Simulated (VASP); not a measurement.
# Mg5H2O6 (P-3m1) in VASP: notebook, part 3 of 3

VASP 6.6.1.

### Step 4. Electric field gradients, PBEsol

INCAR reads:

```
SYSTEM = Mg5H2O6
PREC = Accurate
ENCUT = 750
EDIFF = 1E-8
ISMEAR = -1
SIGMA = 0.02
LREAL = .FALSE.
LASPH = .TRUE.
NELM = 120
ALGO = Normal
ISIF = 2
LWAVE = .FALSE.
LCHARG = .FALSE.
GGA = PS
LEFG = .TRUE.
NBANDS = 56
GGA_COMPAT = .FALSE.
```

KPOINTS reads:

```
regular mesh
0
G
  8 8 2
  0 0 0
```

POSCAR reads:

```
Mg5H2O6
1.0
    3.0067254844      0.0000000000      0.0000000000
   -1.5033627422      2.6039006517      0.0000000000
    0.0000000000      0.0000000000     14.5381729901
Mg H O
5 2 6
Direct
    0.6666666667      0.3333333333      0.1669002200
    0.3333333333      0.6666666667      0.8330997800
    0.3333333333      0.6666666667      0.3339015700
    0.6666666667      0.3333333333      0.6660984300
    0.0000000000      0.0000000000      0.5000000000
    0.3333333333      0.6666666667      0.0276981800
    0.6666666667      0.3333333333      0.9723018200
    0.3333333333      0.6666666667      0.5830961400
    0.6666666667      0.3333333333      0.4169038600
    0.0000000000      0.0000000000      0.7494001900
    0.6666666667      0.3333333333      0.9062668200
    0.3333333333      0.6666666667      0.0937331800
    0.0000000000      0.0000000000      0.2505998100
```

Potentials or basis: VASP PAW PBE potentials, release 64 (Mg_sv, H, O).

Launch:

```sh
$ cat potpaw_PBE.64/Mg_sv/POTCAR potpaw_PBE.64/H/POTCAR potpaw_PBE.64/O/POTCAR > POTCAR
$ mpirun -np 1 vasp_std > vasp.out
```

OUTCAR:

```text
SYSTEM = Mg5H2O6
   PREC = Accurate
   ENCUT = 750
   EDIFF = 1E-8
   ISMEAR = -1
   LREAL = .FALSE.
   LASPH = .TRUE.
   NELM = 120
   ISIF = 2
   GGA = PS

 ion  position               nearest neighbor table
   1  0.667  0.333  0.167-  12 2.04  12 2.04  12 2.04  13 2.12  13 2.12  13 2.12
   2  0.333  0.667  0.833-  11 2.04  11 2.04  11 2.04  10 2.12  10 2.12  10 2.12
   3  0.333  0.667  0.334-   9 2.11   9 2.11   9 2.11  13 2.12  13 2.12  13 2.12
   4  0.667  0.333  0.666-   8 2.11   8 2.11   8 2.11  10 2.12  10 2.12  10 2.12
   5  0.000  0.000  0.500-   8 2.11   9 2.11   9 2.11   8 2.11   9 2.11   8 2.11
   6  0.333  0.667  0.028-  12 0.96
   7  0.667  0.333  0.972-  11 0.96
   8  0.333  0.667  0.583-   4 2.11   4 2.11   4 2.11   5 2.11   5 2.11   5 2.11
   9  0.667  0.333  0.417-   3 2.11   3 2.11   3 2.11   5 2.11   5 2.11   5 2.11
  10  0.000  0.000  0.749-   4 2.12   4 2.12   4 2.12   2 2.12   2 2.12   2 2.12
  11  0.667  0.333  0.906-   7 0.96   2 2.04   2 2.04   2 2.04
  12  0.333  0.667  0.094-   6 0.96   1 2.04   1 2.04   1 2.04
  13  0.000  0.000  0.251-   3 2.12   3 2.12   3 2.12   1 2.12   1 2.12   1 2.12

  LATTYP: Found a hexagonal cell.
 ALAT       =     3.0067254844
 C/A-ratio  =     4.8352179358

  Lattice vectors:

 A1 = (   3.0067254844,   0.0000000000,   0.0000000000)
 A2 = (  -1.5033627422,   2.6039006517,   0.0000000000)
 A3 = (   0.0000000000,   0.0000000000,  14.5381729901)

Analysis of symmetry for initial positions (statically):
=====================================================================
 Subroutine PRICEL returns:
 Original cell was already a primitive cell.

 Routine SETGRP: Setting up the symmetry group for a
 hexagonal supercell.

 Subroutine GETGRP returns: Found 12 space group operations
 (whereof 12 operations were pure point group operations)
 out of a pool of 24 trial point group operations.

The static configuration has the point symmetry D_3d.

Analysis of symmetry for dynamics (positions and initial velocities):
=====================================================================
 Subroutine PRICEL returns:
 Original cell was already a primitive cell.

 Routine SETGRP: Setting up the symmetry group for a
 hexagonal supercell.

 Subroutine GETGRP returns: Found 12 space group operations
 (whereof 12 operations were pure point group operations)
 out of a pool of 24 trial point group operations.

The dynamic configuration has the point symmetry D_3d.

 Subroutine INISYM returns: Found 12 space group operations
 (whereof 12 operations are pure point group operations),
 and found     1 'primitive' translations

----------------------------------------------------------------------------------------

                                     Primitive cell

  volume of cell :     113.8225

  direct lattice vectors                    reciprocal lattice vectors
[... 160 lines left out ...]
  band No.  band energies     occupation
      1     -69.7003      2.00000
      2     -69.6899      2.00000
      3     -69.6888      2.00000
      4     -69.6544      2.00000
      5     -69.6544      2.00000
      6     -36.7057      2.00000
[... 1169 lines left out ...]
     55      14.2407      0.00000
     56      14.2494      0.00000

------------------------ aborting loop because EDIFF is reached ----------------------------------------

  FORCE on cell =-STRESS in cart. coord.  units (eV):
  Direction    XX          YY          ZZ          XY          YZ          ZX
  --------------------------------------------------------------------------------------
  -------------------------------------------------------------------------------------
  Total        0.5959597      0.5959597      1.6576084      0.0000000     -0.0000000     -0.0000000
  in kB        8.3887924      8.3887924     23.3326738      0.0000000     -0.0000000     -0.0000000
  external PRESSURE =      13.3700862 kB  Pullay stress =       0.0000000 kB

 VOLUME and BASIS-vectors are now :
 -----------------------------------------------------------------------------
  energy-cutoff  :      750.00
  volume of cell :      113.82
      direct lattice vectors                 reciprocal lattice vectors
     3.006725484  0.000000000  0.000000000     0.332587729  0.192019615  0.000000000
    -1.503362742  2.603900652  0.000000000     0.000000000  0.384039230  0.000000000
     0.000000000  0.000000000 14.538172990     0.000000000  0.000000000  0.068784434

 POSITION                                       TOTAL-FORCE (eV/Angst)
 -----------------------------------------------------------------------------------
      1.50336      0.86797      2.42642         0.000000     -0.000000      0.041120
     -0.00000      1.73593     12.11175         0.000000      0.000000     -0.041120
     -0.00000      1.73593      4.85432         0.000000      0.000000     -0.026726
      1.50336      0.86797      9.68385         0.000000     -0.000000      0.026726
      0.00000      0.00000      7.26909         0.000000      0.000000      0.000000
     -0.00000      1.73593      0.40268         0.000000      0.000000     -0.624867
      1.50336      0.86797     14.13549         0.000000      0.000000      0.624867
     -0.00000      1.73593      8.47715        -0.000000      0.000000     -0.009938
      1.50336      0.86797      6.06102         0.000000      0.000000      0.009938
      0.00000      0.00000     10.89491         0.000000      0.000000      0.014155
      1.50336      0.86797     13.17546        -0.000000      0.000000     -0.530232
     -0.00000      1.73593      1.36271         0.000000     -0.000000      0.530232
      0.00000      0.00000      3.64326         0.000000     -0.000000     -0.014155
 -----------------------------------------------------------------------------------
    total drift:                                0.000000     -0.000000      0.000000

  FREE ENERGIE OF THE ION-ELECTRON SYSTEM (eV)
  ---------------------------------------------------
  free  energy   TOTEN  =       -77.3483545300 eV

  energy  without entropy=      -77.3483545300  energy(sigma->0) =      -77.34835453

 Electric field gradients (V/A^2)
---------------------------------------------------------------------
 ion       V_xx      V_yy      V_zz      V_xy      V_xz      V_yz
---------------------------------------------------------------------
   1      -0.408    -0.407     0.814     0.001    -0.000     0.000
   2      -0.408    -0.407     0.814     0.001    -0.000     0.000
   3      -0.547    -0.546     1.092     0.001    -0.000     0.000
   4      -0.547    -0.546     1.092     0.001    -0.000     0.000
   5      -0.565    -0.555     1.120     0.009     0.000    -0.000
   6     -23.352   -23.352    46.704     0.000     0.000    -0.000
   7     -23.352   -23.352    46.704     0.000     0.000    -0.000
   8       1.957     1.956    -3.913    -0.000     0.000    -0.000
   9       1.957     1.956    -3.913    -0.000     0.000    -0.000
  10       3.138     3.139    -6.277     0.001     0.000    -0.000
  11     -65.497   -65.497   130.994    -0.000     0.000    -0.000
  12     -65.497   -65.497   130.994    -0.000     0.000    -0.000
  13       3.138     3.139    -6.277     0.001     0.000    -0.000
---------------------------------------------------------------------

 Electric field gradients after diagonalization (V/A^2)
 (convention: |V_zz| > |V_xx| > |V_yy|)
----------------------------------------------------------------------
 ion       V_xx      V_yy      V_zz     asymmetry (V_yy - V_xx)/ V_zz
----------------------------------------------------------------------
   1      -0.408    -0.406     0.814       0.002
   2      -0.408    -0.406     0.814       0.002
   3      -0.547    -0.546     1.092       0.001
   4      -0.547    -0.546     1.092       0.001
   5      -0.570    -0.550     1.120       0.018
   6     -23.352   -23.352    46.704       0.000
   7     -23.352   -23.352    46.704       0.000
   8       1.957     1.956    -3.913       0.000
   9       1.957     1.956    -3.913       0.000
  10       3.140     3.137    -6.277       0.001
  11     -65.498   -65.497   130.994       0.000
  12     -65.498   -65.497   130.994       0.000
  13       3.140     3.137    -6.277       0.001
----------------------------------------------------------------------

           NMR quadrupolar parameters

 Cq : quadrupolar parameter    Cq=e*Q*V_zz/h
 eta: asymmetry parameters     (V_yy - V_xx)/ V_zz
 Q  : nuclear electric quadrupole moment in mb (millibarn)
----------------------------------------------------------------------
 ion       Cq(MHz)       eta       Q (mb)
----------------------------------------------------------------------
   1       0.002       0.002       1.000
   2       0.002       0.002       1.000
   3       0.003       0.001       1.000
   4       0.003       0.001       1.000
   5       0.003       0.018       1.000
   6       0.113       0.000       1.000
   7       0.113       0.000       1.000
   8      -0.009       0.000       1.000
   9      -0.009       0.000       1.000
  10      -0.015       0.001       1.000
  11       0.317       0.000       1.000
  12       0.317       0.000       1.000
  13      -0.015       0.001       1.000
----------------------------------------------------------------------
```

It took 5.8 min on 1 thread of Intel Xeon Platinum 8259CL at 2.50GHz (Skylake/Cascade Lake), shared host; peak memory 0.42 GiB.

Results:

```yaml
Free_energy: -77.3484 eV
Pressure: 1.3 GPa
Largest_force: 0.625 eV/Å
Band_gap_on_the_k_mesh: 4.13 eV
Largest_electric_field_gradient_by_atom: Mg +0.8, +1.1 (equal values listed once); H +46.7; O -3.9, -6.3, +131.0 (equal values listed once) V/Å²
```

Forces on the atoms (eV/Å):
```
Mg   0.000  0.000  0.041
Mg   0.000  0.000 -0.041
Mg   0.000  0.000 -0.027
Mg   0.000  0.000  0.027
Mg   0.000  0.000  0.000
H    0.000  0.000 -0.625
H    0.000  0.000  0.625
O    0.000  0.000 -0.010
O    0.000  0.000  0.010
O    0.000  0.000  0.014
O    0.000  0.000 -0.530
O    0.000  0.000  0.530
O    0.000  0.000 -0.014
```

Electric field gradients, principal values (V/Å²):
| atom | least | middle | greatest (by size) |
| --- | --- | --- | --- |
| 1 Mg | -0.406 | -0.408 | 0.814 |
| 2 Mg | -0.406 | -0.408 | 0.814 |
| 3 Mg | -0.546 | -0.547 | 1.092 |
| 4 Mg | -0.546 | -0.547 | 1.092 |
| 5 Mg | -0.550 | -0.570 | 1.120 |
| 6 H | -23.352 | -23.352 | 46.704 |
| 7 H | -23.352 | -23.352 | 46.704 |
| 8 O | 1.956 | 1.957 | -3.913 |
| 9 O | 1.956 | 1.957 | -3.913 |
| 10 O | 3.137 | 3.140 | -6.277 |
| 11 O | -65.497 | -65.498 | 130.994 |
| 12 O | -65.497 | -65.498 | 130.994 |
| 13 O | 3.137 | 3.140 | -6.277 |

Caveat: without QUAD_EFG the Cq values of the log hold for a quadrupole moment of 1 mb, not for the nuclei; the PAW data sets were made with another functional, which shifts forces and pressure a little. A k mesh can miss the band edges.

### Step 5. Summary

```tsv
level	potentials or basis	cutoff (eV)	mended	gap on the mesh (eV)	pressure (GPa)	largest force (eV/Å)
r2SCAN	VASP PAW PBE potentials, release 64 (Mg, H, O)	520	-	4.96	-0.7	0.08
PBEsol	VASP PAW PBE potentials, release 64 (Mg_sv, H, O)	520	-	4.13	-	0.63
PBEsol	VASP PAW PBE potentials, release 64 (Mg_sv, H, O)	750	yes	4.13	1.3	0.62
```

Alike in all rows: task electric field gradients; no spin polarisation; cell as given; k mesh 8 × 8 × 2; smearing fermi-dirac 0.02 eV.

Caveats: the PAW data sets were made with another functional, which shifts forces and pressure a little; the cutoff is under 1.25 times the usual one of these potentials, so pressure, stress and relaxed cells hold a basis-set (Pulay) error (at least some runs).

Absolute energies hang on the potentials; compare differences alone.

A closer look at the VASP input:

There is a fault in the input of one of the VASP runs behind these results (Mg5H2O6, PBEsol, 8×8×2 mesh, Mg_sv; its input isn't in this part, but step 5 uses its results). ENCUT = 520 eV leaves little margin over the default cutoff (ENMAX) of the Mg_sv potential. An incomplete basis shows most in the stress, where it acts as a false pressure (Pulay stress), and so also in a relaxed cell. The usual choice for stresses is about 1.3 times the largest ENMAX.

So the calculation was run again with this line in the INCAR, all else as before:

```
ENCUT = 650
```

|  | first run | second run |
| --- | --- | --- |
| pressure (GPa) | 0.23 | 1.23 |
| gap on the k mesh (eV) | 4.13 | 4.13 |
| largest force on an atom, counting any that are held fixed (eV/Å) | 0.634 | 0.628 |

With the change the pressure rises by 1.00 GPa. As far as this setting goes, the second run's values are the better ones. The other settings and the input cell are as before, and weren't tested.

Both runs used VASP 6.6.1, the later one in a build with local bug fixes that don't change this comparison. The second took 228 s on one core of an Intel Xeon Platinum 8375C, on a shared host.
